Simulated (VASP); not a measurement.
# GaP in VASP: notebook, part 2 of 3

VASP 6.6.1.

**3. Work function, PBEsol**

This run uses another cell than the first one, of 24.27 Å³/atom, 0.627 times its volume.

Input file INCAR:

```
ALGO = Normal
DIPOL = 0.5 0.5 0.500
EDIFF = 1E-7
ENCUT = 520
GGA = PS
IDIPOL = 3
ISIF = 2
ISMEAR = 0
KPAR = 8
LASPH = T
LCHARG = T
LDIPOL = T
LREAL = F
LVACPOTAV = T
LVHAR = T
LWAVE = F
NELM = 100
PREC = Accurate
SIGMA = 0.05
```

Input file KPOINTS:

```
k-points
0
Gamma
  4 6 1
```

Input file POSCAR:

```
GaP
1.0
    5.4505000000      0.0000000000      0.0000000000
    0.0000000000      3.8540855110      0.0000000000
    0.0000000000      0.0000000000     18.4892992855
Ga P
8 8
Direct
    0.5000000000      0.5000000000      0.1352133448
    0.0000000000      1.0000000000      0.2394381035
    0.5000000000      0.5000000000      0.3436628621
    0.0000000000      1.0000000000      0.4478876207
    0.5000000000      0.5000000000      0.5521123793
    0.0000000000      0.0000000000      0.6563371379
    0.5000000000      0.5000000000      0.7605618965
    0.0000000000      1.0000000000      0.8647866552
    0.7500000000      0.0000000000      0.1352133448
    0.2500000000      0.5000000000      0.2394381035
    0.7500000000      0.0000000000      0.3436628621
    0.2500000000      0.5000000000      0.4478876207
    0.7500000000      1.0000000000      0.5521123793
    0.2500000000      0.5000000000      0.6563371379
    0.7500000000      0.0000000000      0.7605618965
    0.2500000000      0.5000000000      0.8647866552
```

Potentials or basis: VASP PAW PBE potentials, release 64 (Ga_d, P).

Launch:

```
cat potpaw_PBE.64/Ga_d/POTCAR potpaw_PBE.64/P/POTCAR > POTCAR
mpirun -np 8 vasp_std > vasp.out
```

OUTCAR:

```text
EDIFF = 1E-7
   ENCUT = 520
   GGA = PS
   ISIF = 2
   ISMEAR = 0
   LASPH = T
   LREAL = F
   NELM = 100
   PREC = Accurate

 ion  position               nearest neighbor table
   1  0.500  0.500  0.135-   9 2.36   9 2.36  10 2.36
   2  0.000  0.000  0.239-  11 2.36  10 2.36  10 2.36   9 2.36
   3  0.500  0.500  0.344-  10 2.36  12 2.36  11 2.36  11 2.36
   4  0.000  0.000  0.448-  13 2.36  11 2.36  12 2.36  12 2.36
   5  0.500  0.500  0.552-  12 2.36  14 2.36  13 2.36  13 2.36
   6  0.000  0.000  0.656-  15 2.36  13 2.36  14 2.36  14 2.36
   7  0.500  0.500  0.761-  14 2.36  15 2.36  15 2.36  16 2.36
   8  0.000  0.000  0.865-  16 2.36  16 2.36  15 2.36
   9  0.750  0.000  0.135-   1 2.36   1 2.36   2 2.36
  10  0.250  0.500  0.239-   3 2.36   2 2.36   2 2.36   1 2.36
  11  0.750  0.000  0.344-   2 2.36   4 2.36   3 2.36   3 2.36
  12  0.250  0.500  0.448-   5 2.36   3 2.36   4 2.36   4 2.36
  13  0.750  0.000  0.552-   4 2.36   6 2.36   5 2.36   5 2.36
  14  0.250  0.500  0.656-   7 2.36   5 2.36   6 2.36   6 2.36
  15  0.750  0.000  0.761-   6 2.36   7 2.36   7 2.36   8 2.36
  16  0.250  0.500  0.865-   8 2.36   8 2.36   7 2.36

[... 213 lines left out ...]
 k-point     1 :       0.0000    0.0000    0.0000
  band No.  band energies     occupation
      1     -11.7911      2.00000
      2     -11.7908      2.00000
      3     -11.7841      2.00000
      4     -11.7838      2.00000
      5     -11.7504      2.00000
      6     -11.7314      2.00000
[... 1033 lines left out ...]
     83       7.4100      0.00000
     84       7.4102      0.00000
 [bands above 84 left out]

------------------------ aborting loop because EDIFF is reached ----------------------------------------

  FORCE on cell =-STRESS in cart. coord.  units (eV):
  Direction    XX          YY          ZZ          XY          YZ          ZX
  --------------------------------------------------------------------------------------
  -------------------------------------------------------------------------------------
  Total       -4.1715810     -3.8538965     -1.1039240      0.0000000      0.0000000      0.0000000
  in kB      -17.2081081    -15.8976336     -4.5537754      0.0000000      0.0000000      0.0000000
  external PRESSURE =     -12.5531724 kB  Pullay stress =       0.0000000 kB

 VOLUME and BASIS-vectors are now :
 -----------------------------------------------------------------------------
  energy-cutoff  :      520.00
  volume of cell :      388.40
      direct lattice vectors                 reciprocal lattice vectors
     5.450500000  0.000000000  0.000000000     0.183469406  0.000000000  0.000000000
     0.000000000  3.854085511  0.000000000     0.000000000  0.259464923  0.000000000
     0.000000000  0.000000000 18.489299285     0.000000000  0.000000000  0.054085338

 POSITION                                       TOTAL-FORCE (eV/Angst)
 -----------------------------------------------------------------------------------
      2.72525      1.92704      2.50000         1.292222      0.000000      1.443187
      0.00000      0.00000      4.42704        -0.314875      0.000000      0.190925
      2.72525      1.92704      6.35409         0.270636      0.000000      0.126349
      0.00000      0.00000      8.28113        -0.032910      0.000000     -0.009835
      2.72525      1.92704     10.20817        -0.032910      0.000000      0.009835
      0.00000      0.00000     12.13521         0.270636      0.000000     -0.126349
[... 8 lines left out ...]
      4.08788      0.00000     14.06226        -0.683318      0.000000      0.530319
      1.36262      1.92704     15.98930        -0.426881      0.000000      1.307803
 -----------------------------------------------------------------------------------
    total drift:                               -0.001342     -0.000000      0.000000

  FREE ENERGIE OF THE ION-ELECTRON SYSTEM (eV)
  ---------------------------------------------------
  free  energy   TOTEN  =       -75.6623715887 eV

  energy  without entropy=      -75.6623715887  energy(sigma->0) =      -75.66237159
```

stdout:

```text
POSCAR found type information on POSCAR GaP
 POSCAR found :  2 types and      16 ions
 scaLAPACK will be used
 -----------------------------------------------------------------------------
|                                                                             |
[... 92 lines left out ...]
|     field-free region was found. Please increase the size of  your cell     |
|     in the dimension of the dipole correction to obtain accurate            |
|     workfunction values.                                                    |
|                                                                             |
 -----------------------------------------------------------------------------
```

Wall time 3 min (8 MPI ranks of Intel Xeon Platinum 8488C (Sapphire Rapids), shared host); peak memory 0.58 GiB.

What came out:

* Free energy: -75.6624 eV
* Largest force: 1.937 eV/Å
* Band gap on the k mesh: 0.63 eV, indirect (least direct gap 0.73 eV)

Forces in eV/Å, atoms in the order of the input:
```
Ga   1.292  0.000  1.443
Ga  -0.315  0.000  0.191
Ga   0.271  0.000  0.126
Ga  -0.033  0.000 -0.010
Ga  -0.033  0.000  0.010
Ga   0.271  0.000 -0.126
Ga  -0.315  0.000 -0.191
Ga   1.292  0.000 -1.443
P   -0.427  0.000 -1.308
P   -0.683  0.000 -0.530
P   -0.037  0.000  0.125
P   -0.068  0.000 -0.103
P   -0.068  0.000  0.103
P   -0.037  0.000 -0.125
P   -0.683  0.000  0.530
P   -0.427  0.000  1.308
```

Levels at points of the mesh, in eV from the valence-band top:
```csv
k point,band 68,band 69,band 70,band 71,band 72,band 73,band 74,band 75,band 76,band 77
"(0.00, 0.00, 0.00)",-0.35,-0.08,-0.01,-0.01,0.00,0.73,1.26,1.71,2.06,2.51
"(0.50, 0.00, 0.00)",-1.25,-0.79,-0.79,-0.30,-0.30,0.77,0.77,1.99,1.99,2.52
"(0.00, 0.50, 0.00)",-2.23,-1.72,-1.72,-0.27,-0.27,0.75,0.75,1.86,1.86,2.02
"(0.50, 0.50, 0.00)",-1.72,-1.27,-1.27,-0.30,-0.30,0.63,0.63,2.52,2.52,3.42
```

Caveat: the PAW data sets were made with another functional, which shifts forces and pressure a little.

**4. Work function, PBEsol**

This run uses another cell than the first one, of 30.84 Å³/atom, 0.797 times its volume.

INCAR is that of step 3.

KPOINTS is that of step 3.

Input file POSCAR:

```
GaP
1.0
    5.4505000000      0.0000000000      0.0000000000
    0.0000000000      3.8540855110      0.0000000000
    0.0000000000      0.0000000000     23.4892992855
Ga P
8 8
Direct
    0.5000000000      0.5000000000      0.2128628845
    0.0000000000      1.0000000000      0.2949020603
    0.5000000000      0.5000000000      0.3769412362
    0.0000000000      1.0000000000      0.4589804121
    0.5000000000      0.5000000000      0.5410195879
    0.0000000000      0.0000000000      0.6230587638
    0.5000000000      0.5000000000      0.7050979397
    0.0000000000      1.0000000000      0.7871371155
    0.7500000000      0.0000000000      0.2128628845
    0.2500000000      0.5000000000      0.2949020603
    0.7500000000      0.0000000000      0.3769412362
    0.2500000000      0.5000000000      0.4589804121
    0.7500000000      1.0000000000      0.5410195879
    0.2500000000      0.5000000000      0.6230587638
    0.7500000000      0.0000000000      0.7050979397
    0.2500000000      0.5000000000      0.7871371155
```

Potentials or basis: VASP PAW PBE potentials, release 64 (Ga_d, P).

Launch:

```
cat potpaw_PBE.64/Ga_d/POTCAR potpaw_PBE.64/P/POTCAR > POTCAR
mpirun -np 8 vasp_std > vasp.out
```

OUTCAR:

```text
EDIFF = 1E-7
   ENCUT = 520
   GGA = PS
   ISIF = 2
   ISMEAR = 0
   LASPH = T
   LREAL = F
   NELM = 100
   PREC = Accurate

 ion  position               nearest neighbor table
   1  0.500  0.500  0.213-  10 2.36   9 2.36   9 2.36
   2  0.000  0.000  0.295-   9 2.36  10 2.36  10 2.36  11 2.36
   3  0.500  0.500  0.377-  11 2.36  11 2.36  12 2.36  10 2.36
   4  0.000  0.000  0.459-  13 2.36  12 2.36  12 2.36  11 2.36
   5  0.500  0.500  0.541-  12 2.36  13 2.36  13 2.36  14 2.36
   6  0.000  0.000  0.623-  14 2.36  14 2.36  15 2.36  13 2.36
   7  0.500  0.500  0.705-  16 2.36  15 2.36  15 2.36  14 2.36
   8  0.000  0.000  0.787-  15 2.36  16 2.36  16 2.36
   9  0.750  0.000  0.213-   2 2.36   1 2.36   1 2.36
  10  0.250  0.500  0.295-   1 2.36   2 2.36   2 2.36   3 2.36
  11  0.750  0.000  0.377-   3 2.36   3 2.36   4 2.36   2 2.36
  12  0.250  0.500  0.459-   5 2.36   4 2.36   4 2.36   3 2.36
  13  0.750  0.000  0.541-   4 2.36   5 2.36   5 2.36   6 2.36
  14  0.250  0.500  0.623-   6 2.36   6 2.36   7 2.36   5 2.36
  15  0.750  0.000  0.705-   8 2.36   7 2.36   7 2.36   6 2.36
  16  0.250  0.500  0.787-   7 2.36   8 2.36   8 2.36

  LATTYP: Found a simple orthorhombic cell.
 ALAT       =     3.8540855110
 B/A-ratio  =     1.4142135623
 C/A-ratio  =     6.0946492283

  Lattice vectors:

 A1 = (   0.0000000000,  -3.8540855110,   0.0000000000)
 A2 = (   5.4505000000,   0.0000000000,   0.0000000000)
 A3 = (   0.0000000000,   0.0000000000,  23.4892992855)

Analysis of symmetry for initial positions (statically):
=====================================================================
 Subroutine PRICEL returns:
 Original cell was already a primitive cell.

 Routine SETGRP: Setting up the symmetry group for a
 simple orthorhombic supercell.

 Subroutine GETGRP returns: Found  4 space group operations
 (whereof  2 operations were pure point group operations)
 out of a pool of  8 trial point group operations.

The static configuration has the point symmetry C_1h.
 The point group associated with its full space group is C_2v.

Analysis of symmetry for dynamics (positions and initial velocities):
[... 158 lines left out ...]
 non-spin polarized calculation
 Gauss-broadening in eV      SIGMA  =   0.05
  energy-cutoff  :      520.00
  volume of cell :      493.43
 maximum number of plane-waves:     13350
 NGX is ok and might be reduce to    42
   NGX = 21   NGY = 15   NGZ = 87

 dipolmoment           0.000000      0.000000     -0.000000 electrons x Angstroem

 number of electron     143.9999988 magnetization

 dipolmoment           0.000000      0.000000      0.000000 electrons x Angstroem

 Free energy of the ion-electron system (eV)
  ---------------------------------------------------
  ext. energy  EPLUGINS =         0.00000000
  ---------------------------------------------------
  free energy    TOTEN  =       -75.62497192 eV

  energy without entropy =      -75.62497192  energy(sigma->0) =      -75.62497192

 E-fermi :   1.4790     XC(G=0):  -7.2057

 val. band max:        1.2498851587   @ k =   0.0000   0.0000   0.0000
 cond. band min:       1.9066709003   @ k =   0.5000   0.5000   0.0000
 fundamental gap:      0.6567857416
 Fermi energy:         1.4789645784

 k-point     1 :       0.0000    0.0000    0.0000
  band No.  band energies     occupation
      1     -13.4709      2.00000
      2     -13.4705      2.00000
      3     -13.4631      2.00000
      4     -13.4629      2.00000
      5     -13.4360      2.00000
      6     -13.4163      2.00000
[... 1033 lines left out ...]
     83       5.7247      0.00000
     84       5.7247      0.00000
 [bands above 84 left out]

------------------------ aborting loop because EDIFF is reached ----------------------------------------

  FORCE on cell =-STRESS in cart. coord.  units (eV):
  Direction    XX          YY          ZZ          XY          YZ          ZX
  --------------------------------------------------------------------------------------
  -------------------------------------------------------------------------------------
  Total       -4.1210062     -3.8144582     -0.8706841      0.0000000      0.0000000      0.0000000
  in kB      -13.3809237    -12.3855612     -2.8271148      0.0000000      0.0000000      0.0000000
  external PRESSURE =      -9.5311999 kB  Pullay stress =       0.0000000 kB

 VOLUME and BASIS-vectors are now :
 -----------------------------------------------------------------------------
  energy-cutoff  :      520.00
  volume of cell :      493.43
      direct lattice vectors                 reciprocal lattice vectors
     5.450500000  0.000000000  0.000000000     0.183469406  0.000000000  0.000000000
     0.000000000  3.854085511  0.000000000     0.000000000  0.259464923  0.000000000
     0.000000000  0.000000000 23.489299285     0.000000000  0.000000000  0.042572577

 POSITION                                       TOTAL-FORCE (eV/Angst)
 -----------------------------------------------------------------------------------
      2.72525      1.92704      5.00000         1.299723      0.000000      1.491775
      0.00000      0.00000      6.92704        -0.314603      0.000000      0.188977
      2.72525      1.92704      8.85409         0.274141      0.000000      0.122604
      0.00000      0.00000     10.78113        -0.029442      0.000000     -0.011797
      2.72525      1.92704     12.70817        -0.029442      0.000000      0.011797
      0.00000      0.00000     14.63521         0.274141      0.000000     -0.122604
[... 8 lines left out ...]
      4.08788      0.00000     16.56226        -0.688953      0.000000      0.523023
      1.36262      1.92704     18.48930        -0.423783      0.000000      1.282959
 -----------------------------------------------------------------------------------
    total drift:                               -0.000828     -0.000000      0.000000

  FREE ENERGIE OF THE ION-ELECTRON SYSTEM (eV)
  ---------------------------------------------------
  free  energy   TOTEN  =       -75.6249719167 eV

  energy  without entropy=      -75.6249719167  energy(sigma->0) =      -75.62497192

 vacuum level on the upper side and lower side of the slab         6.240         6.240
```

OSZICAR:

```text
N       E                     dE             d eps       ncg     rms          rms(c)
DAV:   1     0.150092795518E+04    0.15009E+04   -0.62432E+04  2308   0.213E+03
DAV:   2     0.234540194075E+03   -0.12664E+04   -0.12196E+04  2176   0.620E+02
DAV:   3    -0.510751663659E+02   -0.28562E+03   -0.27069E+03  2560   0.204E+02
[... 16 lines left out ...]
DAV:  20    -0.756249675006E+02   -0.37702E-05   -0.67943E-07  2092   0.594E-03    0.232E-03
DAV:  21    -0.756249710120E+02   -0.35113E-05   -0.15015E-06  2506   0.796E-03    0.125E-03
DAV:  22    -0.756249717353E+02   -0.72337E-06   -0.30177E-07  1824   0.519E-03    0.665E-04
DAV:  23    -0.756249718743E+02   -0.13898E-06   -0.60188E-08  1486   0.138E-03    0.307E-04
DAV:  24    -0.756249719167E+02   -0.42361E-07   -0.18888E-08  1328   0.104E-03
   1 F= -.75624972E+02 E0= -.75624972E+02  d E =-.156078E-11
```

Run time: 4 min. Hardware: 8 MPI ranks of Intel Xeon Platinum 8488C (Sapphire Rapids), shared host; peak memory 0.7 GiB.

What came out:

```yaml
Free_energy: -75.6250 eV
Largest_force: 1.979 eV/Å
Band_gap_on_the_k_mesh: 0.66 eV, indirect (least direct gap 0.77 eV)
Ionisation_potential_of_the_upper_face: 4.99 eV
```

Forces on the atoms (eV/Å):
```
Ga   1.300  0.000  1.492
Ga  -0.315  0.000  0.189
Ga   0.274  0.000  0.123
Ga  -0.029  0.000 -0.012
Ga  -0.029  0.000  0.012
Ga   0.274  0.000 -0.123
Ga  -0.315  0.000 -0.189
Ga   1.300  0.000 -1.492
P   -0.424  0.000 -1.283
P   -0.689  0.000 -0.523
P   -0.043  0.000  0.124
P   -0.074  0.000 -0.096
P   -0.074  0.000  0.096
P   -0.043  0.000 -0.124
P   -0.689  0.000  0.523
P   -0.424  0.000  1.283
```

Caveat: the PAW data sets were made with another functional, which shifts forces and pressure a little.

[end of part 2 of 3]

Refining the calculation:

The output of one of the VASP runs behind these results (GaP, PBEsol, 4×6×1 mesh) holds a warning:

```
The minimum charge density times volume of the cell along the axis
of the dipole correction is larger 1E-1, which could mean that your
workfunction is not accurate as there is no field free region in
your cell. Please consider either increasing the size of your cell
along the dipole correction (vacuum dimension) or perhaps
increasing the precision of your calculation.
```

The vacuum is too thin. The density hasn't died away where the dipole correction puts its step in the potential, so the correction isn't reliable.

The run was repeated with 8 Å more vacuum around the slab, and nothing else changed.

The warning no longer appears.

|  | first run | second run |
| --- | --- | --- |
| gap on the k mesh (eV) | 0.63 | 0.66 |
| energy per atom, σ → 0 (eV) | -4.7289 | -4.7266 |
| largest force on an atom (eV/Å) | 1.937 | 1.980 |

With the change the largest force rises by 0.043 eV/Å and the energy per atom rises by 0.0023 eV. As far as this setting goes, the second run's values are the better ones. The other settings are as before, and weren't tested. A separate warning, that VASP found no points to average the vacuum level over, does appear in the second run's output, so the level should be checked against the potential. The second run is a new one, and none of those above.

Both runs used VASP 6.6.1, the later one in a build with local bug fixes that don't change this comparison. The second took 25 min on one core of an Intel Xeon Platinum 8375C, on a shared host.
